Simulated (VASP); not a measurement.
# Ba16O (a cell with a defect) in VASP: single point with PBEsol

Aim: the single point of Ba16O (a cell with a defect) with PBEsol.

Everything below comes from runs of VASP 6.6.1. Logs are shortened: lines on timing, memory, paths and dates and some standing lists are left out, and cuts for length are marked.

## 1. The cell of the first run

The cell holds a defect, 17 atoms: a = 10.040 Å, b = 10.040 Å, c = 10.040 Å, α = 90.00°, β = 90.00°, γ = 90.00°.

## 2. Single point, PBEsol

INCAR

```
SYSTEM = Ba16O
PREC = Accurate
ENCUT = 1000
EDIFF = 1E-6
ISMEAR = -1
SIGMA = 0.1
LREAL = Auto
LASPH = .TRUE.
NELM = 120
ALGO = Normal
ISIF = 2
LWAVE = .FALSE.
LCHARG = .FALSE.
GGA = PS
NBANDS = 97
GGA_COMPAT = .FALSE.
```

KPOINTS

```
regular mesh
0
G
  1 1 1
  0 0 0
```

POSCAR

```
Ba16O
1.0
   10.0400000000      0.0000000000      0.0000000000
    0.0000000000     10.0400000000      0.0000000000
    0.0000000000      0.0000000000     10.0400000000
Ba O
16 1
Direct
    0.0567828685     -0.0170418327      0.0305079681
    0.4542529880      0.0279980080      0.0019123506
    0.0022908367      0.5137649402     -0.0089541833
   -0.0336952191      0.0297609562      0.5112250996
    0.2848804781      0.2960059761      0.2647111554
    0.5433864542      0.5044223108     -0.0014541833
    0.5194920319     -0.0186454183      0.5174003984
    0.7445318725      0.2757171315      0.2543525896
   -0.0634163347      0.4613745020      0.4788446215
    0.2903685259      0.7147609562      0.2671414343
    0.2319223108      0.2483565737      0.7090239044
    0.4887848606      0.4531474104      0.4997709163
    0.7719621514      0.7582171315      0.3008764940
    0.7275896414      0.2790039841      0.7389840637
    0.2352191235      0.7929681275      0.7339840637
    0.7433366534      0.6827191235      0.7041932271
    0.2577191235     -0.0208565737      0.8902091633
```

Potentials or basis: VASP PAW PBE potentials, release 64 (Ba_sv, O_h).

On the command line:

```console
> cat potpaw_PBE.64/Ba_sv/POTCAR potpaw_PBE.64/O_h/POTCAR > POTCAR
> mpirun -np 1 vasp_gam > vasp.out
```

OUTCAR:

```text
SYSTEM = Ba16O
   PREC = Accurate
   ENCUT = 1000
   EDIFF = 1E-6
   ISMEAR = -1
   LREAL = Auto
   LASPH = .TRUE.
   NELM = 120
   ISIF = 2
   GGA = PS

 ion  position               nearest neighbor table
   1  0.057  0.983  0.031-  17 2.46  15 3.96   2 4.03  10 4.29  11 4.54  13 4.54   5 4.54
   2  0.454  0.028  0.002-  17 2.32   1 4.03   5 4.13  15 4.20  11 4.30  10 4.44  14 4.57   8 4.59

   3  0.002  0.514  0.991-  16 4.23   8 4.40  14 4.42  15 4.47  10 4.49   5 4.51  11 4.52  13 4.59
                             6 4.61
   4  0.966  0.030  0.511-  13 3.96  11 3.98  14 4.15   8 4.21  15 4.24   9 4.36   7 4.51  16 4.57

   5  0.285  0.296  0.265-  12 3.50   2 4.13  10 4.20   6 4.27   9 4.43   3 4.51  11 4.52   1 4.54
                             8 4.62   7 4.69
   6  0.543  0.504  0.999-  14 3.92   8 3.99  16 4.00  10 4.26   5 4.27  13 4.58   3 4.61
   7  0.519  0.981  0.517-  13 4.02  15 4.06  16 4.19  14 4.27  10 4.33  11 4.38   4 4.51   8 4.56
                             5 4.69
   8  0.745  0.276  0.254-   9 3.50  12 3.98   6 3.99   4 4.21   3 4.40   7 4.56   2 4.59   5 4.62

   9  0.937  0.461  0.479-   8 3.50  16 3.72  14 3.82  13 3.85  11 4.33   4 4.36   5 4.43  12 4.50

  10  0.290  0.715  0.267-  12 4.04   5 4.20   6 4.26   1 4.29   7 4.33   2 4.44   3 4.49
  11  0.232  0.248  0.709-  12 3.91   4 3.98   2 4.30   9 4.33   7 4.38   5 4.52   3 4.52   1 4.54
                            15 4.58
  12  0.489  0.453  0.500-   5 3.50  14 3.82  11 3.91   8 3.98  16 4.01  10 4.04   9 4.50  13 4.63

  13  0.772  0.758  0.301-   9 3.85   4 3.96   7 4.02  16 4.13   1 4.54   6 4.58   3 4.59  12 4.63

  14  0.728  0.279  0.739-  12 3.82   9 3.82   6 3.92  16 4.07   4 4.15   7 4.27   3 4.42   2 4.57

  15  0.235  0.793  0.734-  17 2.45   1 3.96   7 4.06   2 4.20   4 4.24   3 4.47  11 4.58
  16  0.743  0.683  0.704-   9 3.72   6 4.00  12 4.01  14 4.07  13 4.13   7 4.19   3 4.23   4 4.57

  17  0.258  0.979  0.890-   2 2.32  15 2.45   1 2.46

  LATTYP: Found a simple cubic cell.
 ALAT       =    10.0400000000

  Lattice vectors:

 A1 = (  10.0400000000,   0.0000000000,   0.0000000000)
 A2 = (   0.0000000000,  10.0400000000,   0.0000000000)
 A3 = (   0.0000000000,   0.0000000000,  10.0400000000)

Analysis of symmetry for initial positions (statically):
=====================================================================
 Subroutine PRICEL returns:
 Original cell was already a primitive cell.

 Routine SETGRP: Setting up the symmetry group for a
 simple cubic supercell.

 Subroutine GETGRP returns: Found  1 space group operations
 (whereof  1 operations were pure point group operations)
 out of a pool of 48 trial point group operations.

The static configuration has the point symmetry C_1 .

Analysis of symmetry for dynamics (positions and initial velocities):
=====================================================================
 Subroutine PRICEL returns:
 Original cell was already a primitive cell.

 Routine SETGRP: Setting up the symmetry group for a
 simple cubic supercell.

 Subroutine GETGRP returns: Found  1 space group operations
 (whereof  1 operations were pure point group operations)
 out of a pool of 48 trial point group operations.

The dynamic configuration has the point symmetry C_1 .

 Subroutine INISYM returns: Found  1 space group operations
 (whereof  1 operations are pure point group operations),
 and found     1 'primitive' translations

----------------------------------------------------------------------------------------

                                     Primitive cell

  volume of cell :    1012.0481

  direct lattice vectors                    reciprocal lattice vectors
    10.040000000  0.000000000  0.000000000     0.099601594  0.000000000  0.000000000
     0.000000000 10.040000000  0.000000000     0.000000000  0.099601594  0.000000000
     0.000000000  0.000000000 10.040000000     0.000000000  0.000000000  0.099601594

  length of vectors
    10.040000000 10.040000000 10.040000000     0.099601594  0.099601594  0.099601594

  position of ions in fractional coordinates (direct lattice)
     0.056782869  0.982958167  0.030507968
     0.454252988  0.027998008  0.001912351
     0.002290837  0.513764940  0.991045817
     0.966304781  0.029760956  0.511225100
     0.284880478  0.296005976  0.264711155
     0.543386454  0.504422311  0.998545817
[... 9 lines left out ...]
     0.743336653  0.682719124  0.704193227
     0.257719124  0.979143426  0.890209163

  ion indices of the primitive-cell ions
   primitive index   ion index
                 1           1
                 2           2
                 3           3
                 4           4
                 5           5
                 6           6
[... 9 lines left out ...]
                16          16
                17          17

----------------------------------------------------------------------------------------

 KPOINTS: regular mesh

Automatic generation of k-mesh.
 Grid dimensions read from file:
 generate k-points for:    1    1    1

 Generating k-lattice:

  Cartesian coordinates                     Fractional coordinates (reciprocal lattice)
     0.099601594  0.000000000  0.000000000     1.000000000  0.000000000  0.000000000
     0.000000000  0.099601594  0.000000000     0.000000000  1.000000000  0.000000000
     0.000000000  0.000000000  0.099601594     0.000000000  0.000000000  1.000000000

  Length of vectors
     0.099601594  0.099601594  0.099601594

  Shift w.r.t. Gamma in fractional coordinates (k-lattice)
     0.000000000  0.000000000  0.000000000

 Subroutine IBZKPT returns following result:
 ===========================================

 Found      1 irreducible k-points:

 Following reciprocal coordinates:
            Coordinates               Weight
  0.000000  0.000000  0.000000      1.000000
   k-points           NKPTS =      1   k-points in BZ     NKDIM =      1   number of bands    NBANDS=     97
   number of dos      NEDOS =    301   number of ions     NIONS =     17
   total plane-waves  NPLWV = ******
   dimension x,y,z NGX =   108 NGY =  108 NGZ =  108
   dimension x,y,z NGXF=   216 NGYF=  216 NGZF=  216
   ions per type =              16   1
   NGX,Y,Z   is equivalent  to a cutoff of  17.88, 17.88, 17.88 a.u.
   NGXF,Y,Z  is equivalent  to a cutoff of  35.77, 35.77, 35.77 a.u.
 SYSTEM =  Ba16O
   PREC   = accura    normal or accurate (medium, high low for compatibility)
   ISTART =      0    job   : 0-new  1-cont  2-samecut
   ICHARG =      2    charge: 1-file 2-atom 10-const
   ISPIN  =      1    spin polarized calculation?
   LNONCOLLINEAR =      F non collinear calculations
   LSORBIT =      F    spin-orbit coupling
   LASPH  =      T    aspherical Exc in radial PAW
   ENCUT  = 1000.0 eV  73.50 Ry    8.57 a.u.  25.89 25.89 25.89*2*pi/ulx,y,z
   NELM   =    120;   NELMIN=  2; NELMDL= -5     # of ELM steps
   EDIFF  = 0.1E-05   stopping-criterion for ELM
   LREAL  =      T    real-space projection
   EDIFFG = 0.1E-04   stopping-criterion for IOM
   NSW    =      0    number of steps for IOM
   IBRION =     -1    ionic relax: 0-MD 1-quasi-New 2-CG
   NFREE  =      0    steps in history (QN), initial steepest desc. (CG)
   ISIF   =      2    stress and relaxation
   ISYM   =      2    0-nonsym 1-usesym 2-fastsym
   POTIM  = 0.5000    time-step for ionic-motion
   TEBEG  =    0.0;   TEEND  =   0.0 temperature during run
   PSTRESS=    0.0 pullay stress
   NELECT =     166.0000    total number of electrons
   NUPDOWN=      -1.0000    fix difference up-down
   EMIN   =  10.00;   EMAX   =-10.00  energy-range for DOS
   EFERMI =   0.00;   METHOD = LEGACY
   ISMEAR =    -1;   SIGMA  =   0.10  broadening in eV -4-tet -1-fermi 0-gaus
   EFERMI_NEDOS =   21; number of points for ismear=-14 and -15
   IALGO  =     38    algorithm
   IMIX   =      4    mixing-type and parameters
     AMIX     =   0.40;   BMIX     =  1.00
     AMIX_MAG =   1.60;   BMIX_MAG =  1.00
  volume/ion in A,a.u.               =      59.53       401.74
  Fermi-wavevector in a.u.,A,eV,Ry     =   0.896143  1.693464 10.926453  0.803072
  Thomas-Fermi vector in A             =   2.018564
   LORBIT       =      0    0 simple, 1 ext, 2 COOP (PROOUT), +10 PAW based schemes
   GGA     = PS    functional components
   LHFCALC =     F    Hartree Fock is set to
   AEXX    =    0.0000 exact exchange contribution
   IVDW    =     0    specifies the selected vdW correction
   LEPSILON=     F    determine dielectric tensor
   LRPA    =     F    only Hartree local field effects (RPA)
 non-spin polarized calculation
  energy-cutoff  :     1000.00
  volume of cell :     1012.05
 maximum number of plane-waves:     36372
 NGX is ok and might be reduce to   108

 number of electron     165.9999999 magnetization

 Free energy of the ion-electron system (eV)
  ---------------------------------------------------
  ext. energy  EPLUGINS =         0.00000000
  ---------------------------------------------------
  free energy    TOTEN  =       -45.43170875 eV

  energy without entropy =      -45.27301356  energy(sigma->0) =      -45.35236115

 E-fermi :   1.4584     XC(G=0):  -7.4723

 val. band max:        1.1212906979   @ k =   0.0000   0.0000   0.0000
 cond. band min:       1.8068386163   @ k =   0.0000   0.0000   0.0000
 fundamental gap:      0.6855479184
 Fermi energy:         1.4583651449

 k-point     1 :       0.0000    0.0000    0.0000
  band No.  band energies     occupation
      1     -27.5387      2.00000
      2     -27.4251      2.00000
      3     -27.4154      2.00000
      4     -27.4011      2.00000
      5     -27.3624      2.00000
      6     -27.3394      2.00000
[... 87 lines left out ...]
     94       2.2564      0.00068
     95       2.3033      0.00043
 [bands above 95 left out]

------------------------ aborting loop because EDIFF is reached ----------------------------------------

  FORCE on cell =-STRESS in cart. coord.  units (eV):
  Direction    XX          YY          ZZ          XY          YZ          ZX
  --------------------------------------------------------------------------------------
  -------------------------------------------------------------------------------------
  Total       -9.5687445     -9.1716311     -7.2017247      0.3024355      1.5351046      0.9254985
  in kB      -15.1483176    -14.5196458    -11.4010791      0.4787868      2.4302302      1.4651604
  external PRESSURE =     -13.6896808 kB  Pullay stress =       0.0000000 kB

 VOLUME and BASIS-vectors are now :
 -----------------------------------------------------------------------------
  energy-cutoff  :     1000.00
  volume of cell :     1012.05
      direct lattice vectors                 reciprocal lattice vectors
    10.040000000  0.000000000  0.000000000     0.099601594  0.000000000  0.000000000
     0.000000000 10.040000000  0.000000000     0.000000000  0.099601594  0.000000000
     0.000000000  0.000000000 10.040000000     0.000000000  0.000000000  0.099601594

 POSITION                                       TOTAL-FORCE (eV/Angst)
 -----------------------------------------------------------------------------------
      0.57010      9.86890      0.30630        -0.366688      0.520049     -0.387327
      4.56070      0.28110      0.01920         1.157224     -0.191228     -0.099697
      0.02300      5.15820      9.95010        -0.029088     -0.302984      0.165626
      9.70170      0.29880      5.13270         0.126469     -0.308550     -0.327370
      2.86020      2.97190      2.65770        -0.778980     -0.716182     -0.270723
      5.45560      5.06440     10.02540        -0.720091      0.137574      0.050617
[... 9 lines left out ...]
      7.46310      6.85450      7.07010        -0.037110      1.036448      0.687256
      2.58750      9.83060      8.93770        -0.772099      0.066093     -0.158357
 -----------------------------------------------------------------------------------
    total drift:                                0.033963      0.003843     -0.189651

  FREE ENERGIE OF THE ION-ELECTRON SYSTEM (eV)
  ---------------------------------------------------
  free  energy   TOTEN  =       -45.4317087521 eV

  energy  without entropy=      -45.2730135565  energy(sigma->0) =      -45.35236115
```

It took 9.8 min on 1 thread of AMD EPYC 7R43 (Zen 3), shared host; peak memory 1.8 GiB.

Results:

- Free energy: -45.4317 eV
- Pressure: -1.4 GPa
- Largest force: 1.573 eV/Å

Forces on the atoms (eV/Å):
```
Ba  -0.367  0.520 -0.387
Ba   1.157 -0.191 -0.100
Ba  -0.029 -0.303  0.166
Ba   0.126 -0.309 -0.327
Ba  -0.779 -0.716 -0.271
Ba  -0.720  0.138  0.051
Ba  -0.200  0.608 -0.382
Ba  -0.145 -0.570 -0.230
Ba   1.518  0.351  0.212
Ba  -0.403  0.315  0.115
Ba   0.117 -0.107  0.888
Ba   0.534  0.935  0.149
Ba  -0.431 -0.375 -0.854
Ba   0.300 -0.827  0.334
Ba   0.129 -0.571  0.108
Ba  -0.037  1.036  0.687
O   -0.772  0.066 -0.158
```

Stress tensor (GPa, compression positive):
```
-1.51  0.05  0.15
 0.05 -1.45  0.24
 0.15  0.24 -1.14
```

Caveat: the k points lie up to 0.63 Å⁻¹ apart; the PAW data sets were made with another functional, which shifts forces and pressure a little; spin-orbit coupling is left out, which moves the levels of the heavy elements.

Follow-up:

A setting needs another look in the VASP run above. LREAL = Auto evaluates the projectors on a real-space grid. That approximation is meant to save time in large cells, and LREAL = .FALSE. avoids its error.

So the calculation was run again with this line in the INCAR, and nothing else changed:

```
LREAL = .FALSE.
```

|  | first run | second run |
| --- | --- | --- |
| energy per atom, σ → 0 (eV) | -2.6678 | -2.6522 |
| pressure (GPa) | -1.37 | -0.67 |
| largest force on an atom (eV/Å) | 1.573 | 1.529 |

With the change the energy per atom rises by 0.0156 eV and the pressure rises by 0.70 GPa. As far as this setting goes, the second run's values are the better ones. The other settings and the input cell are as before, and weren't tested.

Both runs used VASP 6.6.1, the later one in a build with local bug fixes that don't change this comparison. The second took 6.3 min on one core of an Intel Xeon 6975P-C, on a shared host.
